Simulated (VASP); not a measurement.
# GW on BaTiO3

Aim: the quasiparticle gap of BaTiO3, and what it costs to get it. The cell has space group P4mm. The start is a cell from a database of measured crystal structures.

Method: PBE, spin-orbit coupling, no spin polarisation; plane waves and PAW (Ba_sv_GW, Ti_sv_GW, O_GW), in the first sound run; inputs show where later runs differ, in VASP 6.6.1.

Most raw output is cut from this account.

The database entry behind the starting cell differs from later determinations by our own check (c/a about 0.6 % short), so it need not match the best structure at ambient conditions.

## 1. Set-up

It takes space group P4mm (No. 99, tetragonal). The conventional cell has a = 4.000 Å, b = 4.000 Å, c = 4.018 Å, α = 90.00°, β = 90.00°, γ = 90.00°. Nearest to Ba lie 12 O at 2.79 to 2.88 Å. Ti has 6 O at 1.89 to 2.13 Å nearest. Nearest to O lie 2 Ti at 1.89 to 2.13 Å and 4 Ba at 2.83 Å. O has 2 Ti at 2.00 Å and 4 Ba at 2.79 to 2.88 Å nearest. Farther neighbours and most contacts between anions are not listed.

## 2. Ground state

Many-body steps start from the orbitals of a self-consistent run, here PBE. A small SIGMA keeps every occupation at zero or full.

File INCAR:

```
SYSTEM = BaTiO3
PREC = Accurate
ENCUT = 440
EDIFF = 1E-08
NELM = 100
ISMEAR = 0
SIGMA = 0.01
LREAL = .FALSE.
ALGO = Normal
GGA = PE
LNONCOLLINEAR = .TRUE.
MAGMOM = 0 0 0 0 0 0 0 0 0 0 0 0 0 0 0
NBANDS = 52
GGA_COMPAT = .FALSE.
LASPH = .TRUE.
LSORBIT = .TRUE.
LMAXMIX = 4
LORBIT = 11
LWAVE = .TRUE.
LCHARG = .FALSE.
KPAR = 8
```

File POSCAR:

```
BaTiO3
1.0
    3.9998000000      0.0000000000      0.0000000000
    0.0000000000      3.9998000000      0.0000000000
    0.0000000000      0.0000000000      4.0180000000
Ba Ti O
1 1 3
Direct
    0.0000000000      0.0000000000      0.0000000000
    0.5000000000      0.5000000000      0.4900000000
    0.5000000000      0.5000000000      0.0190000000
    0.5000000000      0.0000000000      0.5170000000
    0.0000000000      0.5000000000      0.5170000000
```

File KPOINTS:

```
Automatic mesh
0
Gamma
4 4 4
0 0 0
```

PAW data sets: Ba_sv_GW, Ti_sv_GW and O_GW (PBE family, release 64).

Started as:

```console
$ mpirun -np 8 vasp_ncl
```

The job ended after 62 s (8 MPI ranks of AMD EPYC 7R43, shared host; peak memory 2.4 GiB).

The gap is read on the k-mesh alone, so it is an upper bound where the band edges lie off the mesh. LASPH is switched on together with spin-orbit coupling, so the change from the scalar run holds both.

A gap read on the k-mesh alone can miss the band edges.

Numbers from this step:

- free energy (TOTEN): -44.02 eV
- Fermi energy: 5.594 eV
- pressure: -0.5713 GPa
- gap on the k-mesh: 1.819 eV
- least direct gap on the k-mesh: 2.031 eV

The spin moment in the PAW sphere vanishes on all atoms.

On-site spin-orbit energy by atom:

```csv
atom,on-site spin-orbit energy (eV)
Ba1,-0.447
Ti2,-0.023
O3,0.000
O4,0.000
O5,0.000
```

The cell has a gap of 1.82 eV on this mesh. Forces of up to 0.34 eV/Å remain in these settings.

## 3. Empty bands, SOC yes, program vasp ncl

The next step needs empty bands that the ground-state run didn't converge, so the Hamiltonian is diagonalised exactly for NBANDS bands, in a single step. LOPTICS writes the k-derivatives of the orbitals (WAVEDER), which give the long-wavelength limit of the screening.

File INCAR:

```
SYSTEM = BaTiO3
PREC = Accurate
ENCUT = 440
ISMEAR = 0
SIGMA = 0.01
LREAL = .FALSE.
GGA = PE
LNONCOLLINEAR = .TRUE.
MAGMOM = 0 0 0 0 0 0 0 0 0 0 0 0 0 0 0
NBANDS = 384
GGA_COMPAT = .FALSE.
LASPH = .TRUE.
LSORBIT = .TRUE.
LMAXMIX = 4
ALGO = Exact
NELM = 1
LWAVE = .TRUE.
LCHARG = .FALSE.
LOPTICS = .TRUE.
NEDOS = 1000
CSHIFT = 0.1
```

POSCAR is that of step 2.

KPOINTS is that of step 2.

Started as:

```console
$ mpirun -np 8 vasp_ncl
```

Wall time 3.9 min (8 MPI ranks); peak memory 5.5 GiB.

Numbers from this step:

| Item | Value |
| --- | --- |
| gap on the k-mesh | 1.820 eV |

WAVECAR now holds 384 bands for 40 electrons. Its independent-particle dielectric tensor has xx, yy, zz = 6.9, 6.9, 6.7 on this mesh, which isn't tested for convergence in mesh or bands and lacks local fields.

## 4. G0W0, SOC yes, bands in the sums 384

This step: G0W0 on PBE, spin-orbit coupling, no spin polarisation; plane waves and PAW (Ba_sv_GW, Ti_sv_GW, O_GW) (VASP 6.6.1).

One pass of GW corrects the levels to first order, with G and W from the starting orbitals.

Edit INCAR of step 3 so:

```diff
@@ -14,8 +14,9 @@
 LMAXMIX = 4
-ALGO = Exact
-NELM = 1
-LWAVE = .TRUE.
+ALGO = EVGW0
+NELMGW = 1
+ENCUTGW = 120
+NOMEGA = 48
+PRECFOCK = Fast
+NBANDSGW = 56
+LWAVE = .FALSE.
 LCHARG = .FALSE.
-LOPTICS = .TRUE.
-NEDOS = 1000
-CSHIFT = 0.1
```

POSCAR is that of step 3.

KPOINTS is that of step 3.

Started as:

```console
$ mpirun -np 8 vasp_ncl
```

Run time: 59 min. Hardware: 8 MPI ranks; peak memory 3.5 GiB.

This step gave:

- quasiparticle gap on the mesh: 3.525 eV
- smallest direct quasiparticle gap on the mesh: 3.713 eV
- gap of the starting orbitals on the mesh: 1.820 eV

GW takes the gap from 1.820 to 3.525 eV. The value holds for 384 bands, ENCUTGW = 120 eV and this mesh, and isn't shown to be converged in them. VASP warns that the automatic setting of its frequency mesh failed and advises more k points, so the value is in doubt.

## 5. Another starting point

This step: PBE, no spin polarisation; plane waves and PAW (Ba_sv_GW, Ti_sv_GW, O_GW) (VASP 6.6.1).

To see what spin-orbit coupling does, the chain is made again without it, in the collinear program, without LASPH and GGA_COMPAT = .FALSE. where the first chain set them, and with about half as many bands, since a spinor band holds one electron. A small SIGMA keeps every occupation at zero or full.

File INCAR:

```
SYSTEM = BaTiO3
PREC = Accurate
ENCUT = 440
EDIFF = 1E-08
NELM = 100
ISMEAR = 0
SIGMA = 0.01
LREAL = .FALSE.
ALGO = Normal
GGA = PE
NBANDS = 26
LORBIT = 11
LWAVE = .TRUE.
LCHARG = .FALSE.
KPAR = 8
```

POSCAR is that of step 4.

KPOINTS is that of step 4.

Started as:

```console
$ mpirun -np 8 vasp_std
```

Wall time 16 s (8 MPI ranks); peak memory 1.4 GiB; 2 min of CPU time.

LASPH is off, so gradient terms of the non-spherical density inside the spheres are left out; for open d or f shells this can shift gaps and moments.

This step gave:

* free energy (TOTEN): -43.79 eV
* Fermi energy: 5.526 eV
* pressure: -0.5771 GPa
* gap on the k-mesh: 1.817 eV
* least direct gap on the k-mesh: 2.076 eV

## 6. Empty bands, SOC no, program vasp std

The empty bands are made again, for the run that follows.

File INCAR:

```
SYSTEM = BaTiO3
PREC = Accurate
ENCUT = 440
ISMEAR = 0
SIGMA = 0.01
LREAL = .FALSE.
GGA = PE
NBANDS = 192
ALGO = Exact
NELM = 1
LWAVE = .TRUE.
LCHARG = .FALSE.
LOPTICS = .TRUE.
NEDOS = 1000
CSHIFT = 0.1
```

POSCAR is that of step 5.

KPOINTS is that of step 5.

Started as:

```console
$ mpirun -np 8 vasp_std
```

Elapsed: 44 s, on 8 MPI ranks; peak memory 1.9 GiB.

WAVECAR now holds 192 bands for 40 electrons.

## 7. G0W0, SOC no, bands in the sums 192

This step: G0W0 on PBE, no spin polarisation; plane waves and PAW (Ba_sv_GW, Ti_sv_GW, O_GW) (VASP 6.6.1).

G0W0 keeps orbitals and screening fixed and shifts each of the lowest NBANDSGW levels once.

File INCAR:

```
SYSTEM = BaTiO3
PREC = Accurate
ENCUT = 440
ISMEAR = 0
SIGMA = 0.01
LREAL = .FALSE.
GGA = PE
NBANDS = 192
ALGO = EVGW0
NELMGW = 1
ENCUTGW = 120
NOMEGA = 48
PRECFOCK = Fast
NBANDSGW = 32
LWAVE = .FALSE.
LCHARG = .FALSE.
```

POSCAR is that of step 6.

KPOINTS is that of step 6.

Started as:

```console
$ mpirun -np 8 vasp_std
```

The job ended after 10 min (8 MPI ranks; peak memory 2 GiB; 81 min of CPU time).

Numbers from this step:

```
quasiparticle gap on the mesh                 : 3.478 eV
smallest direct quasiparticle gap on the mesh : 3.714 eV
gap of the starting orbitals on the mesh      : 1.817 eV
```

GW takes the gap from 1.817 to 3.478 eV. That is -47 meV against G0W0 on PBE with spin-orbit coupling. Spin-orbit coupling is left out. The value holds for 192 bands, ENCUTGW = 120 eV and this mesh, and isn't shown to be converged in them. VASP warns that the automatic setting of its frequency mesh failed and advises more k points, so the value is in doubt.

## 8. Summary

This step: GW series: G0W0 on PBE with spin-orbit coupling, G0W0 on PBE; plane waves and PAW (VASP 6.6.1).

This step runs nothing: it gathers the runs above.

Cost is wall time times ranks on a shared host, with the step that makes the empty bands. GW runs:

```
                               level  bands  ENCUTGW (eV)  NOMEGA  k mesh  starting gap (eV)  quasiparticle gap (eV)  direct gap (eV)  cost (core minutes)
G0W0 on PBE with spin-orbit coupling    384           120      48   4x4x4               1.82                   3.525            3.713                505.4
                         G0W0 on PBE    192           120      48   4x4x4              1.817                   3.478            3.713                88.15
```

## 9. Results

| Quantity | Value |
| --- | --- |
| G0W0 on PBE with spin-orbit coupling, 384 bands, ENCUTGW 120 eV, NOMEGA 48, mesh 4×4×4 | 1.820 → 3.525 eV |
| G0W0 on PBE, 192 bands, ENCUTGW 120 eV, NOMEGA 48, mesh 4×4×4 | 1.817 → 3.478 eV |

**Reading.** G0W0 gives a quasiparticle gap of 3.525 eV on the mesh, 1.71 eV over the PBE with spin-orbit coupling gap on the same mesh. On this mesh the starting valence top lies at (0.5, 0.5, 0.5) and the conduction bottom at Γ, so the starting gap is indirect. One-shot gaps: 3.478 eV from PBE and 3.525 eV from PBE with spin-orbit coupling. The starting gaps span 0.00 eV and the one-shot gaps 0.05 eV. Bands, response cutoff and mesh weren't tested for convergence, and band edges off the mesh aren't seen. The atoms weren't relaxed and carry forces of up to 0.34 eV/Å at PBE in the first static run, so the numbers belong to the given coordinates, and a relaxation would change them. VASP warned that the automatic setting of its frequency mesh failed, and advised more k points, in all GW runs. Those values are in doubt. Not tabulated here, as repeats of values shown or as unfit to read for their mesh, reference level or band range: eps2 curves (empty bands); eps1 curves and static values (empty bands); gaps (empty bands).

## A fault in the set-up: too few frequencies

The log of the run of step 4 holds a warning that should have been acted on:

```text
 -----------------------------------------------------------------------------
|                                                                             |
|           W    W    AA    RRRRR   N    N  II  N    N   GGGG   !!!           |
|           W    W   A  A   R    R  NN   N  II  NN   N  G    G  !!!           |
|           W    W  A    A  R    R  N N  N  II  N N  N  G       !!!           |
|           W WW W  AAAAAA  RRRRR   N  N N  II  N  N N  G  GGG   !            |
|           WW  WW  A    A  R   R   N   NN  II  N   NN  G    G                |
|           W    W  A    A  R    R  N    N  II  N    N   GGGG   !!!           |
|                                                                             |
|     Automatic setting of frequency mesh for GW failed. Frequency mesh       |
|     properly not suitable for determining QP energies. Consider             |
|     increasing number of kpoints.                                           |
|                                                                             |
 -----------------------------------------------------------------------------
```

The input set NOMEGA = 48 and nothing else about the grid, which reaches 257 eV with a spacing of 0.71 eV near 10 eV. Its first step, 0.84 eV, is too large beside a starting gap of 1.82 eV. The warning suggests more k points, but the grid itself can be refined on the same mesh. Unless CSHIFT is set, fewer frequencies also mean a wider broadening of the response, and a wide broadening shifts the quasiparticle levels.

The rerun takes more frequencies, sets the end of the grid's dense part (OMEGAMAX), and fixes CSHIFT so that grid and broadening can be tested one at a time. After a fresh ground state and empty bands, the GW step runs with these changes:

```diff
-NOMEGA = 48
+NOMEGA = 384
+MAXMEM = 1400
+OMEGAMAX = 30
+CSHIFT = 0.2
```

MAXMEM only caps each rank's memory. One finer run alone wouldn't show convergence, so it is part of a series:

| run | NOMEGA | OMEGAMAX (eV) | CSHIFT (eV) | spacing near 10 eV (eV) | grid warning | gap (eV) | wall time |
| --- | --- | --- | --- | --- | --- | --- | --- |
| first run | 48 | default | default | 0.71 | yes | 3.525 | 59 min |
| the same again | 48 | default | default | 0.71 | yes | 3.525 | 20 min |
| test | 192 | 30 | 0.4 | 0.30 | no | 3.294 | 17 min |
| test | 192 | 30 | 0.2 | 0.30 | no | 3.275 | 17 min |
| rerun | 384 | 30 | 0.2 | 0.15 | no | 3.279 | 19 min |

Doubling the grid from 192 to 384 points moves the gap by 4 meV, and the warning is gone. Halving the broadening from 0.4 to 0.2 eV moves it by 20 meV. That leaves about 0.02 eV of doubt from the frequency integration. Differences are taken before rounding. The first run was on 8 MPI ranks of AMD EPYC 7R43 (Zen 3), shared host. The new runs used another build of VASP 6.6.1, on 32 MPI ranks of AMD EPYC (Zen 3) in a virtual machine, shared host.

Both GW runs, repeated in this way:

| run | first gap (eV) | rerun (eV) | change (eV) | direct gap (eV) | NOMEGA | last doubling (eV) | wall time, on various hosts |
| --- | --- | --- | --- | --- | --- | --- | --- |
| G0W0 on PBE with spin-orbit coupling (step 4) | 3.525 | 3.279 | -0.246 | 3.713 → 3.477 | 48 → 384 | +0.004 | 59 min (8 ranks) → 19 min (32 ranks) |
| G0W0 on PBE (step 7) | 3.478 | 3.273 | -0.205 | 3.714 → 3.514 | 48 → 768 | +0.005 | 10 min (8 ranks) → 4.5 min (16 ranks) |

The coarse grids put every gap too high, by 0.20 to 0.25 eV. The reruns' values replace them. The error isn't the same in every run: differences between these gaps change by up to 0.04 eV, so comparisons between the runs should be read from the reruns too. Any other number above that rests on the quasiparticle levels is still that of the coarse grid. The reruns keep the bands, response cutoff and k mesh of the first, so they say nothing about convergence in those.

[Lines on the potential files, build, host, timing and source positions are cut from VASP's logs without a mark.]

[Logs are printed without paths, hosts, clocks, repeated set-up lines and the standing remarks that a program may print on its own settings, such as how far it seeks lower states.]

[Hosts, paths, dates, database ids (printed as entryN), source tags and the programs' standing remarks are cut or masked in the printed files.]

[Pressures printed for these runs are not shown converged in the cutoff: they can be off by several GPa and have the wrong sign.]

[In band tables of VASP the shares of atoms and orbitals are scaled to a sum of 1 inside the atoms' spheres.]
